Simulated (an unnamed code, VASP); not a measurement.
# WS2 in two plane-wave programs, part 2 of 2

Aim: how closely do two programs agree when they are given the same cell, functional and k mesh? The cell is taken from a series of runs on this material, whose earlier steps may have relaxed, scaled, displaced or heated it; both programs get it as it stands.

VASP 6.6.1 and the unnamed code.

So far: The starting structure; VASP: zone-centre phonons, PBEsol, pair 1.

### 3. The unnamed code: zone-centre phonons, PBEsol, pair 1

Level of this step: the unnamed code beside VASP: Kohn-Sham DFT, plane waves, PBEsol (unnamed code).

The unnamed code runs on its PAW soft_1 files.

The same cell, functional, mesh and smearing now go to the unnamed code, which takes its cutoff from its data sets.

Input file input.yaml:

```yaml
crystal:
  lattice:
    - [3.144341319, 0.0, 0.0]
    - [-1.5721706595, 2.8047718443, 0.0]
    - [0.0, 0.0, 29.504]
  atoms:
    - { symbol: W, position: [0.0, 0.0, 0.3389370933] }
    - { symbol: S, position: [0.3296373808, 0.6592747615, 0.391937622] }
    - { symbol: S, position: [0.6703626192, 0.3407252385, 0.2859365646] }
  periodic: [true, true, false]
kpoints:
  mp_grid: { grid: [15, 15, 1] }
hamiltonian:
  xc: pbesol
  pseudopotentials: { kind: paw, paw: { folder: soft_1 }, xc_functional: pbe }
scf:
  occupations: { method: methfessel_paxton, width: 0.2 }
output:
  eigenvalues: true
phonons:
  method: dfpt
```

Command:

```
dft run input.yaml --threads 4 --pin off --max-ram 16384MiB --backend cpu --events-out ev --progress --plain --runs-dir out
```

Numbers of over 12 decimals in the logs are rounded to 6 here.

What it wrote:

```text
Warning: crystal.symmetry: narrowed to the stabiliser of the run's FFT grids — unitary ops 4 → 2. A phonons.method: dfpt run fills in the rows of the dynamical matrix that it does not solve by its symmetry operations, which is exact only for operations that map its FFT grids onto themselves: filled in by any other, the frequencies could depend on the order in which like atoms are typed, or, by more than the grids' own error, on where the crystal sits among the grids' points. Excluded: 2 operations. The run can therefore solve more perturbations, solve them on more k-points, or both, and cost more. [rest of the remark cut]
Engine: dft, aarch64-unknown-linux-gnu
Pseudopotentials: kind: paw
Pseudopotential: W, paw, valence charge 14, recommended cutoff 420 eV (normal), soft_1/W.paw
Pseudopotential: S, paw, valence charge 6, recommended cutoff 420 eV (normal), soft_1/S.paw
Functional definition: PBEsol
  exchange = pbesol_x
  correlation = pbesol_c
Crystal: 3 atoms, lattice volume = 260.200 Å³
Basis set: ecut = 420 eV, 5123 PW (Γ), exchange–correlation on 48×48×400 points (8 copies of the dense FFT grid, shifted against one another)
Bands: 17, of which v1, the nominal top of the filled ones, is band 13 counted from 1 (12 counted from 0)
Symmetry: 4 space group operations
k-points: 64 of 225 (irreducible under 2 space group operations, time reversal used)
Non-local potential: W, projectors of the file, l = 0: 3, l = 1: 2, l = 2: 2, l = 3: 1
Non-local potential: S, projectors of the file, l = 0: 2, l = 1: 2, l = 2: 1
PAW form: soft (Blöchl's): semilocal exchange-correlation on the pseudo side does not see the compensation charge
PAW frozen core: W, regenerated for the run's functional, and the local potential with it (the file was generated under x = pbe(κ = 0.804, μ = 0.219515), c = pbe(β = 0.066725))
PAW frozen core: S, regenerated for the run's functional, and the local potential with it (the file was generated under x = pbe(κ = 0.804, μ = 0.219515), c = pbe(β = 0.066725))
PAW one-centre angular grid: W, 590 points (default); XC on 64 Gauss nodes
PAW one-centre angular grid: S, 110 points (default); XC on 64 Gauss nodes
Initial density: superposition of atomic densities (neutral atoms: chi_scale 0, normalization atom)
Initial wavefunctions: pseudopotential atomic-orbital guess
Functional: x = pbesol(κ = 0.804, μ = 0.123457), c = pbesol(β = 0.046)
SCF iter   1: F=—  HF=-12029.561343 eV  |F-HF|=—  |Δ(HF+E_count)|=         —  Δρ=2.05e-2  dr2=1.28e0  ethr=3.10e-3  ⟨swp⟩=15.9  Hψ=11743  notcnv=0
preconditioner: auto → LDOS  [metal: Δε(μ)=0.038 eV  Ē_g=8.854 eV  σ=0.200 eV  W_gap=0.16  n_scr=16 (ndim 8)  ℏωp=9.8 eV  f_vac=0.756  D(μ)=1.12/eV (n_scr^D=8)  β→1.0]
SCF iter   2: F=—  HF=-12029.307254 eV  |F-HF|=—  |Δ(HF+E_count)|=   2.54e-1  S|Δr|=    0.00e0  Δρ=1.05e-2  dr2=5.72e-1  ethr=3.10e-3  ⟨swp⟩=5.0  Hψ=3953  notcnv=0
SCF iter   3: F=—  HF=-12029.137129 eV  |F-HF|=—  |Δ(HF+E_count)|=   1.70e-1  S|Δr|=    0.00e0  Δρ=2.40e-3  dr2=1.94e-2  ethr=2.20e-3  ⟨swp⟩=3.4  Hψ=2721  notcnv=0
SCF iter   4: F=—  HF=-12029.134321 eV  |F-HF|=—  |Δ(HF+E_count)|=   2.81e-3  S|Δr|=    0.00e0  Δρ=7.19e-4  dr2=1.50e-3  ethr=7.47e-5  ⟨swp⟩=3.5  Hψ=2669  notcnv=0
SCF iter   5: F=—  HF=-12029.133926 eV  |F-HF|=—  |Δ(HF+E_count)|=   3.95e-4  S|Δr|=    0.00e0  Δρ=1.22e-4  dr2=1.34e-5  ethr=5.77e-6  ⟨swp⟩=3.7  Hψ=2680  notcnv=0
SCF iter   6: F=—  HF=-12029.133957 eV  |F-HF|=—  |Δ(HF+E_count)|=   3.07e-5  S|Δr|=    0.00e0  Δρ=2.46e-5  dr2=2.04e-6  ethr=5.15e-8  ⟨swp⟩=4.2  Hψ=2915  notcnv=0
SCF iter   7: F=—  HF=-12029.133845 eV  |F-HF|=—  |Δ(HF+E_count)|=   1.12e-4  S|Δr|=    0.00e0  Δρ=5.73e-6  dr2=6.17e-8  ethr=7.86e-9  ⟨swp⟩=3.5  Hψ=2106  notcnv=0
SCF iter   8: F=—  HF=-12029.133845 eV  |F-HF|=—  |Δ(HF+E_count)|=   1.64e-7  S|Δr|=    0.00e0  Δρ=1.35e-6  dr2=2.70e-9  ethr=2.37e-10  ⟨swp⟩=3.7  Hψ=2768  notcnv=0
SCF iter   9: F=—  HF=-12029.133845 eV  |F-HF|=—  |Δ(HF+E_count)|=   1.50e-8  S|Δr|=    0.00e0  Δρ=2.34e-7  dr2=1.24e-10  ethr=1.04e-11  ⟨swp⟩=3.7  Hψ=2667  notcnv=0
SCF iter  10: F=-12029.133845 eV  HF=-12029.133845 eV  |F-HF|=3.09e-11  |Δ(HF+E_count)|=  7.22e-10  S|Δr|=    0.00e0  Δρ=6.13e-8  dr2=7.53e-12  ethr=1.00e-12  ⟨swp⟩=17.3  Hψ=10826  notcnv=0
SCF 1 converged in 10 iterations: F = -12029.133845 eV  dr2 = 7.53e-12
  greatest PAW one-centre occupation: 0.999 electrons in one spin orbital (limit 2), on the W atom at site 0 (counted from 0), in its partial waves of l = 0
DFPT response loops at Γ: preconditioner auto → none (partly filled bands, converged f_vac=0.763); β = 0.50; Broyden in place of MSR1
SCF converged after 10 iterations
Stability not checked: this state was not tested for a lower state beside it, because cold or Methfessel-Paxton smearing, or corrected tetrahedra, fill the levels in a way that the test cannot read (fill_not_monotonic; see scf.lower_state_search)
Free energy (F): -12029.133845 eV
Harris-Foulkes:  -12029.133845 eV  (|F-HF|=3.09e-11)
Internal energy: -12029.134793 eV  (E = F + TS)
E sigma→0 (E₀):  -12029.134082 eV
Entropy (-TS):   0.000948 eV (0.316 meV/atom)
Fermi energy:    -4.877772 eV
Step filling:    the computed levels leave a gap of 0.0079 eV = 0.0 smearing widths at the electron count; against every level under it full and every level over it empty, smearing changes F+E_penalty+E_count by -0.433 meV and its σ→0 estimate by -0.670 meV
--- Per-component energies (eV) ---
  E_band       = -623.891767
  E_kinetic    = 633.430422
  E_local      = -42775.893487  (includes V_loc(G=0)·N_el)
  E_nonlocal   = 46.921346
  E_hartree    = 21025.605793
  E_xc         = -441.745884
  E_vxc        = -396.050389  (∫ρ·V_xc dr)
  E_paw        = -9635.666558  (= ΣΔE_a)
  E_vpaw       = -183.511419  (= ΣTr[D̂ρ^β])
  E_aug_tail   = 0.000155  (compensation charges beyond the density's cutoff)
  E_ewald      = 19117.867664
  E_core_change = 0.345757  (= ΣΔE_core)
  E_smearing   = 0.000948  (= −TS)
  E_closure    = -0.000000  (closes the sum)
  Σ components = -12029.133845   (vs F -12029.133845, Δ=0.00e0)
--- Band table (eV; the first three rows and the last of 64) ---
  k-point 0: bands = [... 9 lower, -8.1522, -5.9610, -5.7767, -5.5948, -5.5482, -5.3018, -1.4579, -1.3706]
  k-point 1: bands = [... 9 lower, -7.9366, -6.6101, -6.0436, -5.9041, -5.0826, -4.8496, -1.7226, -1.4050]
  k-point 2: bands = [... 9 lower, -7.8594, -7.4492, -6.5306, -6.0404, -4.6948, -4.3565, -2.1566, -1.4570]
  k-point 63: bands = [... 9 lower, -9.5038, -9.1747, -8.0795, -5.2564, -4.6416, -2.5504, -2.4611, -0.2443]
--- Phonons (Γ-DFPT): 9 representative perturbations + reference, on 64 of 225 k-points (Σ response iterations 38) ---
  ASR residual: 6.745e-5 → 0.000e0 eV/Å²; symmetrization residual: 1.181e-5 eV/Å²
  The last average, over the group as it would stand without the narrowing to the FFT grids, took up to 4.616e-7 eV/Å² of the zone centre's force constants
  ASR residual per site (eV/Å²): 6.75e-5 1.07e-5 9.12e-6
  Γ frequencies (cm⁻¹): 0.00 0.00 0.00 214.12 239.55 272.47 274.33 370.16 382.25
  non-analytic LO–TO correction: not included (Born effective charges unavailable; polar crystals: no LO–TO splitting at Γ)
```

Elapsed: 77 s, on 4 threads of Arm Neoverse V1, shared host; peak memory 1.3 GiB.

The column dr2 measures how far the density is from self-consistency, as an energy; F and HF (Harris–Foulkes) agree once it is small.

### 4. Differences

Known differences besides the potentials themselves: the unnamed code cuts the interaction across the vacuum, VASP repeats the sheet with a dipole correction (LDIPOL); the data sets hold 26 valence electrons in the unnamed code (on its PAW soft_1 files) and 18 in VASP; the cutoff is 420 eV in the unnamed code and 600 eV in VASP; the unnamed code makes its cores anew for this functional, VASP keeps those of its PBE data sets. Total energies have different zeros and are not compared.

Both answers:

```csv
quantity,unnamed code,VASP,difference
frequency 9 of the sorted lists (cm⁻¹),382.2,420.3,-38.0
```

That frequency is where the two lists differ most. Here are all the zone-centre modes by rising frequency (cm⁻¹; imaginary ones negative). Three are rigid translations and should lie at zero:

```csv
program,modes
unnamed code,"0.0, 0.0, 0.0, 214.1, 239.6, 272.5, 274.3, 370.2, 382.2"
VASP,"-35.6, -0.1, 0.0, 221.3, 241.0, 274.3, 276.8, 375.0, 420.3"
```

Not compared: the zone-centre modes one by one (VASP has an acoustic mode far from zero). Where the cell holds vacuum, a pressure given here is an average over it and none of the material.

### 5. VASP: zone-centre phonons, PBEsol, pair 2

Second derivatives magnify differences that forces hide, and they need a tight electronic threshold.

Input file INCAR:

```
SYSTEM = WS2
PREC = Accurate
ENCUT = 600
EDIFF = 1E-08
NELM = 120
ISMEAR = 1
SIGMA = 0.2
LREAL = .FALSE.
ALGO = Normal
GGA = PS
NBANDS = 15
LASPH = .TRUE.
LORBIT = 11
LWAVE = .FALSE.
LCHARG = .FALSE.
ISIF = 2
LDIPOL = .TRUE.
IDIPOL = 3
DIPOL = 0.5 0.5 0.339
LVHAR = .TRUE.
IBRION = 8
GGA_COMPAT = .FALSE.
NELMDL = -8
KPAR = 2
```

Input file POSCAR:

```
WS2
1.0
    3.2072281454      0.0000000000      0.0000000000
   -1.6036140727      2.7775410497      0.0000000000
    0.0000000000      0.0000000000     29.5040000000
W S
1 2
Direct
    0.0000000000      0.0000000000      0.3389370933
    0.3333333333      0.6666666667      0.3916310196
    0.6666666667      0.3333333333      0.2862431670
```

Input file KPOINTS:

```
Automatic mesh
0
Gamma
15 15 1
0 0 0
```

The projector-augmented-wave data sets are W and S (PBE family, release 64).

Command:

```
mpirun -np 2 vasp_std
```

What it wrote:

```text
[banner, memory and clock lines left out]
running    2 mpi-ranks, on    1 nodes
[...]
[... a notice as in an earlier step ...]

 LDA part: xc-table for (Slater+PW92), standard interpolation
 POSCAR, INCAR and KPOINTS ok, starting setup
[...]
entering main loop
       N       E                     dE             d eps       ncg     rms          rms(c)
DAV:   1     0.144759594349E+03    0.14476E+03   -0.60338E+03   810   0.939E+02
DAV:   2    -0.590293854771E+01   -0.15066E+03   -0.13973E+03  1389   0.166E+02
DAV:   3    -0.254279628180E+02   -0.19525E+02   -0.19291E+02  1139   0.751E+01
DAV:   4    -0.258615824645E+02   -0.43362E+00   -0.43132E+00  1112   0.140E+01
[...]
DAV:  29    -0.243715761566E+02   -0.19843E-07    0.78388E-10   790   0.517E-05    0.530E-05
DAV:  30    -0.243715761773E+02   -0.20621E-07    0.73011E-10   692   0.630E-05    0.117E-05
DAV:  31    -0.243715761796E+02   -0.23235E-08    0.85981E-10   727   0.374E-05
   1 F= -.24371576E+02 E0= -.24372154E+02  d E =0.173450E-02
[...]
RMM:  10    -0.939433243140E-01    0.51877E-06    0.49141E-09  6029   0.692E-05    0.226E-05
RMM:  11    -0.939434003791E-01   -0.76065E-07   -0.34764E-08  6392   0.174E-05    0.511E-06
RMM:  12    -0.939434000551E-01    0.32395E-09    0.16595E-08  6220   0.670E-06    0.218E-06
 first order change of Fermi-energy   0.17408E-03
 force on displaced ion       2 direction 1 :  -6.915  -0.017  -0.004
 Linear response progress:
  Degree of freedom:   4/  4
       N       E                     dE             d eps       ncg     rms          rms(c)
RMM:   1    -0.203046161777E+00   -0.20305E+00   -0.22910E-01  2313   0.250E+00
RMM:   2    -0.152202036987E+00    0.50844E-01   -0.19796E-02  1398   0.825E-01    0.388E-01
RMM:   3    -0.147341128309E+00    0.48609E-02   -0.15883E-02  1459   0.457E-01    0.286E-01
RMM:   4    -0.146365313804E+00    0.97581E-03   -0.12766E-03  1322   0.177E-01    0.160E-01
[...]
RMM:  18    -0.147032348643E+00    0.38537E-06   -0.30294E-08  1472   0.355E-05    0.948E-06
RMM:  19    -0.147032241049E+00    0.10759E-06   -0.51133E-08  1452   0.216E-05    0.354E-06
RMM:  20    -0.147032246085E+00   -0.50356E-08   -0.27291E-08  1358   0.796E-06    0.170E-06
 first order change of Fermi-energy  -0.27038E+00
 force on displaced ion       2 direction 3 :   0.000   0.000 -16.650
 Linear response finished
```

From OUTCAR (step 5):

```text
  Total       -1.1499913     -1.1499913     -0.0746020     -0.0000000     -0.0000000      0.0000000
  in kB       -7.0102566     -7.0102566     -0.4547678     -0.0000000     -0.0000000      0.0000000
  external PRESSURE =      -4.8250936 kB  Pullay stress =       0.0000000 kB

 POSITION                                       TOTAL-FORCE (eV/Angst)
 -----------------------------------------------------------------------------------
      0.00000      0.00000     10.00000         0.000000     -0.000000      0.000000
     -0.00000      1.85169     11.55468        -0.000000      0.000000     -0.021403
      1.60361      0.92585      8.44532         0.000000     -0.000000      0.021403
 -----------------------------------------------------------------------------------
    total drift:                                0.000000     -0.000000      0.000020

[... 2 further parts left out ...]
```

### 6. The unnamed code: zone-centre phonons, PBEsol, pair 2

The same cell, functional, mesh and smearing now go to the unnamed code, which takes its cutoff from its data sets.

The cell is taken from a series of runs on this material, whose earlier steps may have relaxed, scaled, displaced or heated it; both programs get it as it stands.

input.yaml, the sections that differ from step 3:

```yaml
crystal:
  lattice:
    - [3.2072281454, 0.0, 0.0]
    - [-1.6036140727, 2.7775410497, 0.0]
    - [0.0, 0.0, 29.504]
  atoms:
    - { symbol: W, position: [0.0, 0.0, 0.3389370933] }
    - { symbol: S, position: [0.3333333333, 0.6666666667, 0.3916310196] }
    - { symbol: S, position: [0.6666666667, 0.3333333333, 0.286243167] }
  periodic: [true, true, false]
# kpoints, hamiltonian, scf, output, phonons: as in step 3
```

Command:

```
dft run input.yaml --threads 4 --pin off --max-ram 16384MiB --backend cpu --events-out ev --progress --plain --runs-dir out
```

What it wrote:

```text
[...]
Crystal: 3 atoms, lattice volume = 262.828 Å³
Basis set: ecut = 420 eV, 5211 PW (Γ), exchange–correlation on 48×48×400 points (8 copies of the dense FFT grid, shifted against one another)
Bands: 17, of which v1, the nominal top of the filled ones, is band 13 counted from 1 (12 counted from 0)
Symmetry: 12 space group operations
[...]
k-point 2: bands = [... 9 lower, -7.7416, -7.3778, -6.7504, -5.8967, -4.7002, -4.5290, -2.1241, -1.5099]
  k-point 63: bands = [... 9 lower, -9.5055, -9.1990, -8.0454, -5.2193, -4.5779, -2.8937, -2.3765, -0.2926]
[...]
ASR residual: 1.889e-5 → 0.000e0 eV/Å²; symmetrization residual: 1.531e-5 eV/Å²
[...]
ASR residual per site (eV/Å²): 1.89e-5 8.94e-6 3.69e-6
  Γ frequencies (cm⁻¹): 0.00 0.00 0.00 232.21 232.21 273.78 273.78 369.79 380.63
[...]
[key lines of the parts left out:]
SCF converged after 11 iterations
Free energy (F): -12029.137988 eV
Fermi energy:    -4.876934 eV
```

The job ended after 65 s (4 threads of Arm Neoverse V1, shared host; peak memory 1.3 GiB).

### 7. Comparison

What differs besides the data sets and the points named for the pairs above, as far as they apply: the data sets hold 26 valence electrons in the unnamed code (on its PAW soft_1 files) and 18 in VASP. Total energies have different zeros and are not compared.

The two programs side by side:

```csv
quantity,unnamed code,VASP,difference
frequency 9 of the sorted lists (cm⁻¹),380.6,418.6,-37.9
```

That frequency is where the two lists differ most. Here are all the zone-centre modes by rising frequency (cm⁻¹; imaginary ones negative). Three are rigid translations and should lie at zero:

```csv
program,modes
unnamed code,"0.0, 0.0, 0.0, 232.2, 232.2, 273.8, 273.8, 369.8, 380.6"
VASP,"-35.4, -0.3, -0.3, 235.3, 235.3, 276.2, 276.2, 374.8, 418.6"
```

Not compared: the zone-centre modes one by one (VASP has an acoustic mode far from zero). Where the cell holds vacuum, a pressure given here is an average over it and none of the material.

### 8. Results

* difference in frequency 9 of the sorted lists (zone-centre phonons, PBEsol, pair 1): -38 cm⁻¹
* difference in frequency 9 of the sorted lists (zone-centre phonons, PBEsol, pair 2): -38 cm⁻¹

The difference in frequency 9 of the sorted lists is -38 cm⁻¹ (zone-centre phonons, PBEsol, pair 1). The data sets hold unlike numbers of valence electrons (26 in the unnamed code and 18 in VASP), so part of the differences may come from the potentials. What causes the difference of the zone-centre phonons, PBEsol, pair 1 pair stays open here. What causes the difference of the zone-centre phonons, PBEsol, pair 2 pair stays open here. 1 further pair of this series is not shown here. Such differences can come from data sets, numerical settings and the points named under the comparisons, not from the functional's error against experiment.

### Going back: the dipole correction in a response run

The input of VASP's phonon run in step 5 combines linear response (IBRION = 8) with the dipole correction (LDIPOL). VASP doesn't warn of that, but in this version the combination can spoil the modes that move atoms along the normal. The modes show it: a free slab can be moved in any direction at no cost, so three of them must be zero, yet only two lie within 10 cm⁻¹ of zero.

The rerun leaves the dipole correction out. Changes to INCAR:

```diff
-LDIPOL = .TRUE.
-IDIPOL = 3
-DIPOL = 0.5 0.5 0.339
-LVHAR = .TRUE.
-KPAR = 2
+KPAR = 4
```

KPAR shares the k points among the ranks. The runs of the test:

| run | LDIPOL |
| --- | --- |
| first run | on |
| rerun | off |
| finite displacements | on |

The modes in cm⁻¹, with imaginary ones negative and each column sorted, so that a row need not be the same vibration throughout:

| no. | first run | rerun | finite displacements | unnamed code, unchanged |
| --- | --- | --- | --- | --- |
| 1 | -35.4 | -0.3 | -0.2 | 0.0 |
| 2 | -0.3 | -0.3 | -0.2 | 0.0 |
| 3 | -0.3 | -0.1 | 0.0 | 0.0 |
| 4 | 235.3 | 235.3 | 232.3 | 232.2 |
| 5 | 235.3 | 235.3 | 232.3 | 232.2 |
| 6 | 276.2 | 276.2 | 275.5 | 273.8 |
| 7 | 276.2 | 276.2 | 275.5 | 273.8 |
| 8 | 374.8 | 374.3 | 374.0 | 369.8 |
| 9 | 418.6 | 382.5 | 382.5 | 380.6 |

Finite displacements (IBRION = 6) are an independent check, and do work with the dipole correction. Row by row, the rerun and that check differ by at most 3.1 cm⁻¹. The first run was on 2 MPI ranks of Intel Xeon Platinum 8488C (Sapphire Rapids), shared host. The new runs used another build of VASP 6.6.1, on 4 MPI ranks of AMD EPYC (Zen 3) in a virtual machine, shared host.

The same test was made on these other runs of the study (modes are numbered from the lowest):

| run | quantity | first | rerun |
| --- | --- | --- | --- |
| PBEsol phonon run, first cell vector 3.144 Å | mode 1 (cm⁻¹) | -35.6 | -0.2 |
|  | mode 9 (cm⁻¹) | 420.3 | 384.3 |

Row by row, the first run and the rerun differ most at no. 1 (-35.4 against -0.3 cm⁻¹) and no. 9 (418.6 against 382.5 cm⁻¹). Row by row, the rerun and the unnamed code differ by at most 4.6 cm⁻¹.

The new values don't simply replace the first ones:

- PBEsol phonon run, first cell vector 3.144 Å. Row by row, its rerun and a check by finite displacements differ most at no. 4 (221.2 against 214.2 cm⁻¹). Those frequencies stay in doubt.

[Lines on the potential files, build, host, timing and source positions are cut from VASP's logs without a mark.]

[Logs are printed without paths, hosts, clocks, repeated set-up lines and the standing remarks that a program may print on its own settings, such as how far it seeks lower states.]

[Hosts, paths, dates, database ids (printed as entryN), source tags and the programs' standing remarks are cut or masked in the printed files.]

[VASP runs that did not converge can be left out without a line of their own.]
